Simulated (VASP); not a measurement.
## MgO: single point with PBEsol

MgO:

```
CELL_PARAMETERS angstrom
4.21494 0.00000 0.00000
0.00000 -4.21494 0.00000
0.00000 0.00000 -4.21494
ATOMIC_POSITIONS crystal
Mg 0.96443 0.03557 0.12574
Mg 0.50000 0.50000 0.00000
Mg 0.50000 0.00000 0.50000
Mg 0.00000 0.50000 0.50000
O 0.50000 0.00000 0.00000
O 0.00000 0.50000 0.00000
O 0.00000 0.00000 0.50000
O 0.50000 0.50000 0.50000
```

This cell differs from its parent crystal: atom 1 (Mg) moved by -0.212 Å along [1 1 0] and -0.530 Å along [0 0 1].

```
Program             : VASP 6.6.1
Task                : single point
Functional          : PBEsol
Potentials or basis : VASP PAW PBE potentials, release 64 (Mg_sv, O)
Cutoff              : 600 eV
k mesh              : 6 × 6 × 6
Occupations         : gaussian, width 0.05 eV
Spin                : no spin polarisation
```

The pressure is 11.8 GPa and the largest force is 12.033 eV/Å. The band gap on the k mesh is 4.51 eV.

Forces on the atoms (eV/Å):
```
Mg   0.531  0.531 12.009
Mg  -0.348 -0.348  0.371
Mg  -0.654  0.179 -1.443
Mg   0.179 -0.654 -1.443
O   -0.127 -0.197 -0.799
O   -0.197 -0.127 -0.799
O    0.542  0.542 -8.050
O    0.073  0.073  0.152
```

Stress tensor (GPa, compression positive):
```
 2.47  0.05 -1.91
 0.05  2.47 -1.91
-1.91 -1.91 30.36
```

Levels at points of the mesh, in eV from the valence-band top:
```tsv
k point	band 30	band 31	band 32	band 33	band 34	band 35
(0.00, 0.00, 0.00)	-0.08	-0.04	0.00	4.51	8.65	8.99
(0.50, 0.00, 0.00)	-0.75	-0.72	-0.69	7.78	7.95	10.32
(0.00, 0.00, 0.50)	-1.06	-0.54	-0.50	7.38	8.07	10.11
(0.50, 0.50, 0.00)	-0.98	-0.53	-0.27	8.96	9.12	9.33
(0.00, 0.50, 0.50)	-0.71	-0.64	-0.45	8.72	9.06	9.50
(0.50, 0.50, 0.50)	-0.53	-0.51	-0.26	7.43	7.55	7.82
```

It took 2.7 min on 1 thread of Intel(R) Xeon(R) Platinum 8375C CPU @ 2.90GHz (Ice Lake), on a shared host, peak memory 0.32 GiB.

Caveat: the cell differs from its parent crystal (atom 1 (Mg) moved by -0.212 Å along [1 1 0] and -0.530 Å along [0 0 1]); the cutoff is under 1.25 times the usual one of these potentials, so pressure, stress and relaxed cells hold a basis-set (Pulay) error; the cell stands under pressure; the PAW data sets were made with another functional, which shifts forces and pressure a little.

Checking the settings:

A setting needs another look in the VASP run above. ENCUT = 600 eV leaves little margin over the default cutoff (ENMAX) of the Mg_sv potential. An incomplete basis shows most in the stress, where it acts as a false pressure (Pulay stress), and so also in a relaxed cell. The usual choice for stresses is about 1.3 times the largest ENMAX.

The run was repeated with this line in the INCAR, all else as before:

```
ENCUT = 650
```

|  | first run | second run |
| --- | --- | --- |
| pressure (GPa) | 11.77 | 11.38 |
| gap on the k mesh (eV) | 4.51 | 4.51 |
| largest force on an atom (eV/Å) | 12.033 | 12.026 |

With the change the pressure falls by 0.39 GPa. As far as this setting goes, the second run's values are the better ones. The other settings and the input cell are as before, and weren't tested.

Both runs used VASP 6.6.1, the later one in a build with local bug fixes that don't change this comparison. The second took 193 s on one core of an Intel Xeon Platinum 8259CL, on a shared host.

The run was launched with:

```sh
cat potpaw_PBE.64/Mg_sv/POTCAR potpaw_PBE.64/O/POTCAR > POTCAR
mpirun -np 1 vasp_std > vasp.out
```
